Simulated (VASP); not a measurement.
# MgB2 (P6/mmm) in VASP: settings compared

Aim: see how the results for MgB2 move with the level of theory and the settings. Levels: PBEsol, LDA. Tasks: electric field gradients.

Program: VASP 6.6.1. These are calculated values, not measurements. Logs are shortened: lines on timing, memory, paths and dates and some standing lists are left out, and cuts for length are marked.

## (1) Starting point

The structure is hexagonal, space group P6/mmm (No. 191). Conventional cell: a = 3.085 Å, b = 3.085 Å, c = 3.523 Å, α = 90.00°, β = 90.00°, γ = 120.00°. Around Mg (site symmetry 6/mmm) lie 12 B at 2.51 Å. Around B (site symmetry -6m2) lie 3 B at 1.78 Å.

## (2) Electric field gradients, PBEsol

Input file INCAR:

```
  PREC = Accurate
  ENCUT = 520
  EDIFF = 1E-7
  ISMEAR = -1
  SIGMA = 0.05
  LREAL = F
  LASPH = T
  NELM = 60
  ALGO = Normal
  ISIF = 2
  LWAVE = F
  LCHARG = F
  GGA = PS
  LEFG = T
```

Input file KPOINTS:

```
Automatic mesh
0
Gamma
  12 12 9
```

Input file POSCAR:

```
MgB2
1.0
    3.0850000000      0.0000000000      0.0000000000
   -1.5425000000      2.6716883707      0.0000000000
    0.0000000000      0.0000000000      3.5230000000
Mg B
1 2
Direct
    0.0000000000      0.0000000000      0.0000000000
    0.3333333333      0.6666666667      0.5000000000
    0.6666666667      0.3333333333      0.5000000000
```

Potentials or basis: VASP PAW PBE potentials, release 64 (Mg, B).

Started as:

```console
$ cat potpaw_PBE.64/Mg/POTCAR potpaw_PBE.64/B/POTCAR > POTCAR
$ mpirun -np 1 vasp_std > vasp.out
```

OUTCAR:

```text
PREC = Accurate
   ENCUT = 520
   EDIFF = 1E-7
   ISMEAR = -1
   LREAL = F
   LASPH = T
   NELM = 60
   ISIF = 2
   GGA = PS

 ion  position               nearest neighbor table
   1  0.000  0.000  0.000-   2 2.51   3 2.51   2 2.51   3 2.51   3 2.51   3 2.51   2 2.51   2 2.51
                             3 2.51   3 2.51   2 2.51   2 2.51
   2  0.333  0.667  0.500-   3 1.78   3 1.78   3 1.78   1 2.51   1 2.51   1 2.51   1 2.51   1 2.51
                             1 2.51
   3  0.667  0.333  0.500-   2 1.78   2 1.78   2 1.78   1 2.51   1 2.51   1 2.51   1 2.51   1 2.51
                             1 2.51

  LATTYP: Found a hexagonal cell.
 ALAT       =     3.0850000000
 C/A-ratio  =     1.1419773096

  Lattice vectors:

 A1 = (   3.0850000000,   0.0000000000,   0.0000000000)
 A2 = (  -1.5425000000,   2.6716883707,   0.0000000000)
 A3 = (   0.0000000000,   0.0000000000,   3.5230000000)

Analysis of symmetry for initial positions (statically):
=====================================================================
 Subroutine PRICEL returns:
 Original cell was already a primitive cell.

 Routine SETGRP: Setting up the symmetry group for a
 hexagonal supercell.

 Subroutine GETGRP returns: Found 24 space group operations
 (whereof 24 operations were pure point group operations)
 out of a pool of 24 trial point group operations.

The static configuration has the point symmetry D_6h.

Analysis of symmetry for dynamics (positions and initial velocities):
=====================================================================
 Subroutine PRICEL returns:
 Original cell was already a primitive cell.

 Routine SETGRP: Setting up the symmetry group for a
 hexagonal supercell.

 Subroutine GETGRP returns: Found 24 space group operations
 (whereof 24 operations were pure point group operations)
 out of a pool of 24 trial point group operations.

The dynamic configuration has the point symmetry D_6h.

 Subroutine INISYM returns: Found 24 space group operations
 (whereof 24 operations are pure point group operations),
 and found     1 'primitive' translations

----------------------------------------------------------------------------------------

                                     Primitive cell

  volume of cell :      29.0371

  direct lattice vectors                    reciprocal lattice vectors
     3.085000000  0.000000000  0.000000000     0.324149109  0.187147575  0.000000000
    -1.542500000  2.671688371  0.000000000     0.000000000  0.374295150  0.000000000
     0.000000000  0.000000000  3.523000000     0.000000000  0.000000000  0.283848992

  length of vectors
     3.085000000  3.085000000  3.523000000     0.374295150  0.374295150  0.283848992

  position of ions in fractional coordinates (direct lattice)
     0.000000000  0.000000000  0.000000000
     0.333333333  0.666666667  0.500000000
     0.666666667  0.333333333  0.500000000

  ion indices of the primitive-cell ions
   primitive index   ion index
                 1           1
                 2           2
                 3           3

----------------------------------------------------------------------------------------

 KPOINTS: Automatic mesh

Automatic generation of k-mesh.
 Grid dimensions read from file:
 generate k-points for:   12   12    9

 Generating k-lattice:

  Cartesian coordinates                     Fractional coordinates (reciprocal lattice)
     0.027012426  0.015595631  0.000000000     0.083333333  0.000000000  0.000000000
     0.000000000  0.031191263  0.000000000     0.000000000  0.083333333  0.000000000
     0.000000000  0.000000000  0.031538777     0.000000000  0.000000000  0.111111111

  Length of vectors
     0.031191263  0.031191263  0.031538777
[... 41 lines left out ...]
   ions per type =               1   2
   NGX,Y,Z   is equivalent  to a cutoff of  12.93, 12.93, 13.21 a.u.
   NGXF,Y,Z  is equivalent  to a cutoff of  25.87, 25.87, 26.43 a.u.
 SYSTEM =  unknown system
   PREC   = accura    normal or accurate (medium, high low for compatibility)
   ISTART =      0    job   : 0-new  1-cont  2-samecut
   ICHARG =      2    charge: 1-file 2-atom 10-const
   ISPIN  =      1    spin polarized calculation?
   LNONCOLLINEAR =      F non collinear calculations
   LSORBIT =      F    spin-orbit coupling
   LASPH  =      T    aspherical Exc in radial PAW
   ENCUT  =  520.0 eV  38.22 Ry    6.18 a.u.   5.74  5.74  6.55*2*pi/ulx,y,z
   NELM   =     60;   NELMIN=  2; NELMDL= -5     # of ELM steps
   EDIFF  = 0.1E-06   stopping-criterion for ELM
   LREAL  =      F    real-space projection
   EDIFFG = 0.1E-05   stopping-criterion for IOM
   NSW    =      0    number of steps for IOM
   IBRION =     -1    ionic relax: 0-MD 1-quasi-New 2-CG
   NFREE  =      0    steps in history (QN), initial steepest desc. (CG)
   ISIF   =      2    stress and relaxation
   ISYM   =      2    0-nonsym 1-usesym 2-fastsym
   POTIM  = 0.5000    time-step for ionic-motion
   TEBEG  =    0.0;   TEEND  =   0.0 temperature during run
   PSTRESS=    0.0 pullay stress
   NELECT =       8.0000    total number of electrons
   NUPDOWN=      -1.0000    fix difference up-down
   EMIN   =  10.00;   EMAX   =-10.00  energy-range for DOS
   EFERMI =   0.00;   METHOD = LEGACY
   ISMEAR =    -1;   SIGMA  =   0.05  broadening in eV -4-tet -1-fermi 0-gaus
   EFERMI_NEDOS =   21; number of points for ismear=-14 and -15
   IALGO  =     38    algorithm
   IMIX   =      4    mixing-type and parameters
     AMIX     =   0.40;   BMIX     =  1.00
     AMIX_MAG =   1.60;   BMIX_MAG =  1.00
  volume/ion in A,a.u.               =       9.68        65.32
  Fermi-wavevector in a.u.,A,eV,Ry     =   1.065255  2.013040 15.439462  1.134768
  Thomas-Fermi vector in A             =   2.200801
   LORBIT       =      0    0 simple, 1 ext, 2 COOP (PROOUT), +10 PAW based schemes
   GGA     = PS    functional components
   LHFCALC =     F    Hartree Fock is set to
   AEXX    =    0.0000 exact exchange contribution
   IVDW    =     0    specifies the selected vdW correction
   LEPSILON=     F    determine dielectric tensor
   LRPA    =     F    only Hartree local field effects (RPA)
 non-spin polarized calculation
  energy-cutoff  :      520.00
  volume of cell :       29.04
 maximum number of plane-waves:       792
 NGX is ok and might be reduce to    24
   NGX = 11   NGY = 11   NGZ = 13

 number of electron       8.0000000 magnetization

 Free energy of the ion-electron system (eV)
  ---------------------------------------------------
  ext. energy  EPLUGINS =         0.00000000
  ---------------------------------------------------
  free energy    TOTEN  =       -16.22314412 eV

  energy without entropy =      -16.21885719  energy(sigma->0) =      -16.22100066

 E-fermi :   5.1674     XC(G=0): -10.9940

 val. band max:        5.1577739618   @ k =   0.4167   0.1667   0.1111
 cond. band min:       5.1949808607   @ k =   0.2500   0.2500   0.4444
 fundamental gap:      0.0372068989
 Fermi energy:         5.1673621011

 k-point     1 :       0.0000    0.0000    0.0000
  band No.  band energies     occupation
      1      -7.2041      2.00000
      2       2.2623      2.00000
      3       5.5726      0.00060
      4       5.5726      0.00060
      5       6.8282      0.00000
      6      11.4758      0.00000
      7      11.4758      0.00000
      8      13.3123      0.00000
[... 243 lines left out ...]
 k-point    24 :       0.3333   -0.0000    0.1111
  band No.  band energies     occupation
      1      -5.2082      2.00000
      2       0.1850      2.00000
      3       3.3281      2.00000
      4       3.5096      2.00000
      5       8.9619      0.00000
      6       9.8233      0.00000
      7      10.5977      0.00000
      8      14.6055      0.00000

 [... further k-points ...]

------------------------ aborting loop because EDIFF is reached ----------------------------------------

  FORCE on cell =-STRESS in cart. coord.  units (eV):
  Direction    XX          YY          ZZ          XY          YZ          ZX
  --------------------------------------------------------------------------------------
  -------------------------------------------------------------------------------------
  Total       -0.5756935     -0.5756935     -0.5678778     -0.0000000      0.0000000      0.0000000
  in kB      -31.7649594    -31.7649594    -31.3337105     -0.0000000      0.0000000      0.0000000
  external PRESSURE =     -31.6212098 kB  Pullay stress =       0.0000000 kB

 VOLUME and BASIS-vectors are now :
 -----------------------------------------------------------------------------
  energy-cutoff  :      520.00
  volume of cell :       29.04
      direct lattice vectors                 reciprocal lattice vectors
     3.085000000  0.000000000  0.000000000     0.324149109  0.187147575  0.000000000
    -1.542500000  2.671688371  0.000000000     0.000000000  0.374295150  0.000000000
     0.000000000  0.000000000  3.523000000     0.000000000  0.000000000  0.283848992

 POSITION                                       TOTAL-FORCE (eV/Angst)
 -----------------------------------------------------------------------------------
      0.00000      0.00000      0.00000         0.000000      0.000000      0.000000
     -0.00000      1.78113      1.76150         0.000000      0.000000      0.000000
      1.54250      0.89056      1.76150        -0.000000      0.000000      0.000000
 -----------------------------------------------------------------------------------
    total drift:                                0.000000     -0.000000      0.000000

  FREE ENERGIE OF THE ION-ELECTRON SYSTEM (eV)
  ---------------------------------------------------
  free  energy   TOTEN  =       -16.2231441232 eV

  energy  without entropy=      -16.2188571869  energy(sigma->0) =      -16.22100066

 Electric field gradients (V/A^2)
---------------------------------------------------------------------
 ion       V_xx      V_yy      V_zz      V_xy      V_xz      V_yz
---------------------------------------------------------------------
   1       0.155     0.155    -0.310    -0.000    -0.000    -0.000
   2      -9.712    -9.712    19.423    -0.000     0.000     0.000
   3      -9.712    -9.712    19.423    -0.000     0.000     0.000
---------------------------------------------------------------------

 Electric field gradients after diagonalization (V/A^2)
 (convention: |V_zz| > |V_xx| > |V_yy|)
----------------------------------------------------------------------
 ion       V_xx      V_yy      V_zz     asymmetry (V_yy - V_xx)/ V_zz
----------------------------------------------------------------------
   1       0.155     0.155    -0.310       0.000
   2      -9.712    -9.712    19.423       0.000
   3      -9.712    -9.712    19.423       0.000
----------------------------------------------------------------------

           NMR quadrupolar parameters

 Cq : quadrupolar parameter    Cq=e*Q*V_zz/h
 eta: asymmetry parameters     (V_yy - V_xx)/ V_zz
 Q  : nuclear electric quadrupole moment in mb (millibarn)
----------------------------------------------------------------------
 ion       Cq(MHz)       eta       Q (mb)
----------------------------------------------------------------------
   1      -0.001       0.000       1.000
   2       0.047       0.000       1.000
   3       0.047       0.000       1.000
----------------------------------------------------------------------
```

Wall time 10 s (1 thread of Intel Xeon Platinum 8488C (Sapphire Rapids), shared host); peak memory 0.16 GiB.

What came out:

| Property | Result |
| --- | --- |
| Free energy | -16.2231 eV |
| Pressure | -3.2 GPa |
| Band gap on the k mesh | none (metal or under the smearing width) |

Electric field gradients, principal values (V/Å²):
| atom | Vxx | Vyy | Vzz |
| --- | --- | --- | --- |
| 1 Mg | 0.155 | 0.155 | -0.310 |
| 2 B | -9.712 | -9.712 | 19.423 |
| 3 B | -9.712 | -9.712 | 19.423 |

Caveat: the PAW data sets were made with another functional, which shifts forces and pressure a little.

[end of part 1 of 2]

The «fundamental gap» in VASP's log is the distance between the sampled levels on either side of the Fermi energy, which even a metal has on a finite mesh.
